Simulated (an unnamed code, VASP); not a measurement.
# InGa2N3: VASP beside the unnamed code, part 2 of 2

One calculation is typed for both programs; each brings its own data sets. How far apart do they land? The cell is taken from a series of runs on this material, whose earlier steps may have relaxed, scaled, displaced or heated it; both programs get it as it stands.

VASP 6.6.1 and the unnamed code.

So far: The starting structure; VASP: G0W0 gap, HSE06 form with 5 % exact exchange, screening 0.2078 1/A with an exact-exchange share of 0.05.

## Step 3: unnamed code: G0W0 gap, HSE06 form with 5 % exact exchange, screening 0.2078 1/A with an exact-exchange share of 0.05

Level of this step: the unnamed code beside VASP: G0W0 on Kohn-Sham DFT, plane waves, HSE06 form with 5 % exact exchange, screening 0.2078 1/A (unnamed code).

The unnamed code runs on its PAW soft_1 files.

The same cell, functional and mesh now go to the unnamed code, which takes its cutoff from its data sets.

input.yaml reads:

```yaml
crystal:
  lattice:
    - [5.0043409607, -2.8865205108, 0.0]
    - [5.0043409607, 2.8865205108, 0.0]
    - [0.0, 0.0, 5.390303]
  atoms:
    - { symbol: In, position: [0.325265, 0.674735, 0.989696] }
    - { symbol: In, position: [0.674735, 0.325265, 0.489696] }
    - { symbol: Ga, position: [0.007088, 0.333852, 0.992575] }
    - { symbol: Ga, position: [0.666148, 0.992912, 0.992575] }
    - { symbol: Ga, position: [0.992912, 0.666148, 0.492575] }
    - { symbol: Ga, position: [0.333852, 0.007088, 0.492575] }
    - { symbol: "N", position: [0.026825, 0.333679, 0.358883] }
    - { symbol: "N", position: [0.666321, 0.973175, 0.358883] }
    - { symbol: "N", position: [0.973175, 0.666321, 0.858883] }
    - { symbol: "N", position: [0.333679, 0.026825, 0.858883] }
    - { symbol: "N", position: [0.307445, 0.692555, 0.395389] }
    - { symbol: "N", position: [0.692555, 0.307445, 0.895389] }
kpoints:
  mp_grid: { grid: [3, 3, 2] }
hamiltonian:
  xc:
    exchange: pbe
    correlation: pbe
    exx: { coeff: 0.05, omega: 0.2078 }
  pseudopotentials: { kind: paw, paw: { folder: soft_1 } }
scf:
  occupations: { method: fixed }
gw:
  n_empty_bands: 649
  ecut_chi: 150.0
  qp_bands: [v4, c4]
  qp_kpoints: band_edges
  screening: { model: contour_deformation }
```

The run is started by

```
dft run input.yaml --threads 2 --pin off --max-ram 92160MiB --backend cuda --events-out ev --progress --plain --runs-dir out --devices 1 --max-vram 13GiB
```

Numbers of over 12 decimals in the logs are rounded to 6 here.

What it wrote:

```text
GPUs: using 1 of 1 available (devices: 1).
Engine: dft, x86_64-unknown-linux-gnu
Pseudopotentials: kind: paw
Pseudopotential: In, paw, valence charge 13, recommended cutoff 420 eV (normal), soft_1/In.paw
Pseudopotential: Ga, paw, valence charge 13, recommended cutoff 420 eV (normal), soft_1/Ga.paw
Pseudopotential: N, paw, valence charge 5, recommended cutoff 420 eV (normal), soft_1/N.paw
Functional definition: unnamed
  parameter a_1 = 0.05
  parameter omega_1 = 0.2078/angstrom
  exchange = pbe_x + (-a_1)*pbe_x_sr(omega_1) + a_1*exact_x_sr(omega_1)
  correlation = pbe_c
davidson cushion auto → on  (no smearing: the cushion is to keep the highest requested band from converging to the state above it; pin scf.eigensolver.cushion to override)
device memory: the entry about to start is reckoned to put 2.4 GiB on a device that reports 33.9 GiB free (of which the cap on the GPU budget leaves the run 13.0 GiB)
GPU FFT provider: cuFFT
GPU libraries: cuBLAS 13.8.2, cuFFT 12.4.0, cuSOLVER 12.3.4
Crystal: 12 atoms, lattice volume = 155.727 Å³
Basis set: ecut = 420 eV, 3007 PW (Γ)
Bands: 66, of which v1, the nominal top of the filled ones, is band 54 counted from 1 (53 counted from 0)
Symmetry: 4 space group operations
Space group: Cmc21 (ITA 36), of the structure as read, at distance tolerance 5.4e-5 Å
k-points: 8 of 18
Non-local potential: In, projectors of the file, l = 0: 2, l = 1: 2, l = 2: 2, l = 3: 1
Non-local potential: Ga, projectors of the file, l = 0: 2, l = 1: 2, l = 2: 3, l = 3: 1
Non-local potential: N, projectors of the file, l = 0: 2, l = 1: 2, l = 2: 1
PAW form: soft (Blöchl's): semilocal exchange-correlation on the pseudo side does not see the compensation charge
PAW frozen core: In, regenerated for the run's functional, and the local potential with it (the file was generated under x = pbe(κ = 0.804, μ = 0.219515), c = pbe(β = 0.066725))
PAW frozen core: Ga, regenerated for the run's functional, and the local potential with it (the file was generated under x = pbe(κ = 0.804, μ = 0.219515), c = pbe(β = 0.066725))
PAW frozen core: N, regenerated for the run's functional, and the local potential with it (the file was generated under x = pbe(κ = 0.804, μ = 0.219515), c = pbe(β = 0.066725))
PAW one-centre angular grid: In, 590 points (default); XC on 64 Gauss nodes
PAW one-centre angular grid: Ga, 590 points (default); XC on 64 Gauss nodes
PAW one-centre angular grid: N, 110 points (default); XC on 64 Gauss nodes
Initial density: superposition of atomic densities (chi_scale 0.1, normalization cell, long waves kept (reshape's long-wave potential 0.03 eV rms))
Initial wavefunctions: pseudopotential atomic-orbital guess
GPU buffer pool allocated for 64000 grid points (all kernels)
GPU transforms: local potential and band sums: pruned to the plane-wave sphere, on 40×40×40
Functional: x = pbe(κ = 0.804, μ = 0.219515), c = pbe(β = 0.066725), warm-up for x = pbe(κ = 0.804, μ = 0.219515) + 0.05 (exact − pbe) at short range (hse, ω = 0.2078 Å⁻¹), c = pbe(β = 0.066725)
SCF iter   1: F=—  HF=-28638.366453 eV  |F-HF|=—  |Δ(HF+E_count)|=         —  Δρ=9.49e-2  dr2=1.40e1  ethr=1.00e-1  ⟨swp⟩=4.4  Hψ=1620  notcnv=0
preconditioner: auto → none  [insulator: Δε(μ)=1.692 eV  Ē_g=15.976 eV  n_scr=46 (ndim 8)  ℏωp=30.9 eV  f_vac=0.000]
SCF iter   2: F=—  HF=-28635.830730 eV  |F-HF|=—  |Δ(HF+E_count)|=    2.54e0  Δρ=6.02e-2  dr2=3.89e0  ethr=1.30e-2  ⟨swp⟩=3.6  Hψ=1399  notcnv=0
iter 3 solved again at ethr=2.72e-4 eV; its pass at ethr=3.60e-3 eV (dr2=2.94e-1 eV) is discarded
SCF iter   3: F=—  HF=-28634.919113 eV  |F-HF|=—  |Δ(HF+E_count)|=   9.12e-1  Δρ=1.93e-2  dr2=3.00e-1  ethr=2.72e-4  ⟨swp⟩=3.0  Hψ=2523  notcnv=0
SCF iter   4: F=—  HF=-28634.899332 eV  |F-HF|=—  |Δ(HF+E_count)|=   1.98e-2  Δρ=4.63e-3  dr2=1.78e-2  ethr=2.72e-4  ⟨swp⟩=2.0  Hψ=1168  notcnv=0
SCF iter   5: F=—  HF=-28634.894871 eV  |F-HF|=—  |Δ(HF+E_count)|=   4.46e-3  Δρ=1.02e-3  dr2=1.66e-3  ethr=1.65e-5  ⟨swp⟩=3.4  Hψ=1670  notcnv=0  defer=1
SCF iter   6: F=—  HF=-28634.894754 eV  |F-HF|=—  |Δ(HF+E_count)|=   1.17e-4  Δρ=5.74e-4  dr2=3.82e-4  ethr=1.53e-6  ⟨swp⟩=3.2  Hψ=1318  notcnv=0  defer=1
SCF iter   7: F=-28634.894767 eV  HF=-28634.894751 eV  |F-HF|=1.57e-5  |Δ(HF+E_count)|=   2.90e-6  Δρ=2.24e-4  dr2=2.79e-5  ethr=3.54e-7  ⟨swp⟩=3.0  Hψ=1248  notcnv=0
SCF 1 stopped early in 7 iterations: F = -28634.894767 eV  dr2 = 2.79e-5
  greatest PAW one-centre occupation: 0.995 electrons in one spin orbital (limit 2), on the Ga atom at site 5 (counted from 0), in its partial waves of l = 2
device memory: the entry about to start is reckoned to put 3.0 GiB on a device that reports 29.2 GiB free (of which the cap on the GPU budget leaves the run 13.0 GiB)
GPU FFT provider: cuFFT
GPU libraries: cuBLAS 13.8.2, cuFFT 12.4.0, cuSOLVER 12.3.4
Initial density: handed on by an earlier stage of this run
[...]
E_xc         = -854.199357
  E_vxc        = -813.305415  (∫ρ·V_xc dr)
  E_exx        = -67.533254  (= α·E_x^exact, valence–valence)
  E_paw        = -17149.583909  (= ΣΔE_a)
  E_vpaw       = -2297.917367  (= ΣTr[D̂ρ^β])
  E_aug_tail   = 0.004683  (compensation charges beyond the density's cutoff)
  E_ewald      = -9101.887418
  E_core_change = 0.291223  (= ΣΔE_core)
  E_smearing   = -0.000000  (= −TS)
  E_closure    = 0.000000  (closes the sum)
  Σ components = -28636.700042   (vs F -28636.700042, Δ=0.00e0)
--- Band table (eV; the first three rows and the last of 8) ---
  k-point 0: bands = [... 50 lower, 8.3205, 9.1886, 9.2251, 9.2274, 10.3276, 12.9036, 14.6330, 14.6696, ... 2 higher]
  k-point 1: bands = [... 50 lower, 8.7434, 8.7434, 8.7568, 8.7568, 12.7468, 12.7468, 15.1778, 15.1778, ... 2 higher]
  k-point 2: bands = [... 50 lower, 7.8498, 8.0517, 8.8188, 8.8463, 12.2271, 13.9070, 14.6920, 14.9641, ... 2 higher]
  k-point 7: bands = [... 50 lower, 7.9134, 7.9134, 7.9783, 7.9783, 13.4221, 13.4221, 13.9857, 13.9857, ... 2 higher]
  guard bands above this table: 6 of the run's 66 bands. The solve was not asked for them (output.publish_guard_bands: true or output.eigenvalues: true publishes all)
--- G₀W₀: contour deformation, 7 samples at zero and on the imaginary axis and 1 off it, 18 q-points, 649 empty bands' worth ---
  eigenvalues of the whole cell's RPA ε∞ on this k-mesh (on a slab, of 1 + 4πα/V) = 11.8012, 11.8599, 11.9336; static W/v taken at q = 0 is 0.084173
  bands read: the sum over 703 bands ends inside a degenerate multiplet in 4 slots, whose members it reads at an even weight; the widest, k=1: bands 703 to 704 (counted from 1) at 1/2 each
  gw.qp_kpoints: band_edges: 7 of 8 stored k-points solved, in 1 pass; an edge of the gap read off the rows below is read off those points alone
    valence top: of the k-points left out ik 5 came nearest to being solved in a further pass, in band 53 (counted from 1, as in the quasiparticle table): it holds the edge there only if its correction is more favourable than any solved in that band by at least 0.943 eV; those differ by 0.089 eV
    conduction bottom: of the k-points left out ik 5 came nearest to being solved in a further pass, in band 57 (counted from 1, as in the quasiparticle table): it holds the edge there only if its correction is more favourable than any solved in that band by at least 3.447 eV; those differ by 0.408 eV
    ik  band        ε_KS         Σx   Σc(E_QP)       V_xc       Z   E_QP_lin       E_QP  E_QP is
     0    51      8.3205   -22.1540     3.1455   -18.5992  0.7210     7.9019     7.9113  root
     0    52      9.1886   -23.0095     3.0509   -19.6096  0.7223     8.8332     8.8397  root
     0    53      9.2251   -23.1034     2.9221   -19.8502  0.7240     8.8884     8.8941  root
     0    54      9.2274   -23.0618     2.9129   -19.8167  0.7242     8.8895     8.8952  root
     0    55     10.3276   -11.3698    -3.5705   -15.1929  0.7579    10.5830    10.5801  root
     0    56     12.9036   -10.0494    -4.4568   -14.8289  0.7635    13.2317    13.2263  root
     0    57     14.6330    -7.0611    -4.3276   -11.4122  0.7715    14.6565    14.6565  root
     0    58     14.6696    -7.2268    -4.3570   -11.6301  0.7698    14.7160    14.7159  root
     1    51      8.7434   -22.6457     3.0688   -19.1986  0.7226     8.3575     8.3653  root
     1    52      8.7434   -22.6457     3.0688   -19.1986  0.7226     8.3575     8.3653  root
     1    53      8.7568   -22.6071     3.0623   -19.1678  0.7226     8.3722     8.3800  root
     1    54      8.7568   -22.6071     3.0623   -19.1678  0.7226     8.3722     8.3800  root
     1    55     12.7468   -11.0007    -4.1696   -15.5273  0.7504    13.1104    13.1037  root
     1    56     12.7468   -11.0007    -4.1696   -15.5273  0.7504    13.1104    13.1037  root
     1    57     15.1778    -8.9927    -4.7921   -14.1103  0.7585    15.5091    15.5033  root
     1    58     15.1778    -8.9927    -4.7921   -14.1103  0.7585    15.5091    15.5033  root
     2    51      7.8498   -21.6641     3.2492   -17.9614  0.7186     7.3840     7.3963  root
     2    52      8.0517   -21.6159     3.1400   -18.0606  0.7184     7.6265     7.6364  root
     2    53      8.8188   -22.6623     3.0271   -19.2643  0.7227     8.4405     8.4479  root
     2    54      8.8463   -22.6391     3.1060   -19.1553  0.7217     8.4608     8.4686  root
     2    55     12.2271   -12.0484    -3.7386   -16.1236  0.7447    12.5695    12.5637  root
     2    56     13.9070   -10.8908    -4.6330   -15.9423  0.7437    14.3355    14.3255  root
     2    57     14.6920   -10.2912    -4.7582   -15.4756  0.7474    15.1287    15.1181  root
     2    58     14.9641    -9.8250    -4.7216   -14.9227  0.7468    15.3479    15.3400  root
[...]
7    51      7.9134   -21.5503     3.2203   -17.8902  0.7183     7.4623     7.4737  root
     7    52      7.9134   -21.5503     3.2203   -17.8902  0.7183     7.4623     7.4737  root
     7    53      7.9783   -21.3930     3.1625   -17.8102  0.7171     7.5477     7.5579  root
     7    54      7.9783   -21.3930     3.1625   -17.8102  0.7171     7.5477     7.5579  root
     7    55     13.4221    -9.3630    -4.3651   -13.9737  0.7576    13.6707    13.6678  root
     7    56     13.4221    -9.3630    -4.3651   -13.9737  0.7576    13.6707    13.6678  root
     7    57     13.9857    -8.7374    -4.4119   -13.3727  0.7617    14.2115    14.2090  root
     7    58     13.9857    -8.7374    -4.4119   -13.3727  0.7617    14.2115    14.2090  root
```

The job ended after 2 min (1 × NVIDIA H100 80GB HBM3 (shared by up to 6 runs) with 2 threads of AMD EPYC 7R13 (Zen 3), shared host; peak memory 2.2 GiB).

## Step 4: Differences

Known differences besides the potentials themselves: exact exchange at q = 0 is treated differently, which shows on coarse meshes; VASP keeps PBE cores, the unnamed code makes them for the functional; fixed occupations in the unnamed code, narrow Gaussian smearing in VASP; the cutoff is 420 eV in the unnamed code and 450 eV in VASP; the unnamed code integrates over frequency by contour deformation, VASP on a grid of NOMEGA points; the unnamed code's G0W0 levels solve the quasiparticle equation, VASP's are linearised. Total energies have different zeros and are not compared.

Compared:

```tsv
quantity	unnamed code	VASP	difference
G0W0 gap on the mesh (eV)	1.68	1.70	-0.01
Kohn-Sham gap under it (eV)	1.10	1.10	0.00
```

## Step 5: Outcome

```
difference in G0W0 gap on the mesh (G0W0 gap, HSE06 form with 5 % exact exchange, screening 0.2078 1/A with an exact-exchange share of 0.05) : -0.010 eV
```

**Reading.** The difference in G0W0 gap on the mesh is -0.010 eV (G0W0 gap, HSE06 form with 5 % exact exchange, screening 0.2078 1/A with an exact-exchange share of 0.05). How closely two codes agree says nothing of how well the functional describes the real material.

[Lines on the potential files, build, host, timing and source positions are cut from VASP's logs without a mark.]

[Logs are printed without paths, hosts, clocks, repeated set-up lines and the standing remarks that a program may print on its own settings, such as how far it seeks lower states.]

[Hosts, paths, dates, database ids (printed as entryN), source tags and the programs' standing remarks are cut or masked in the printed files.]
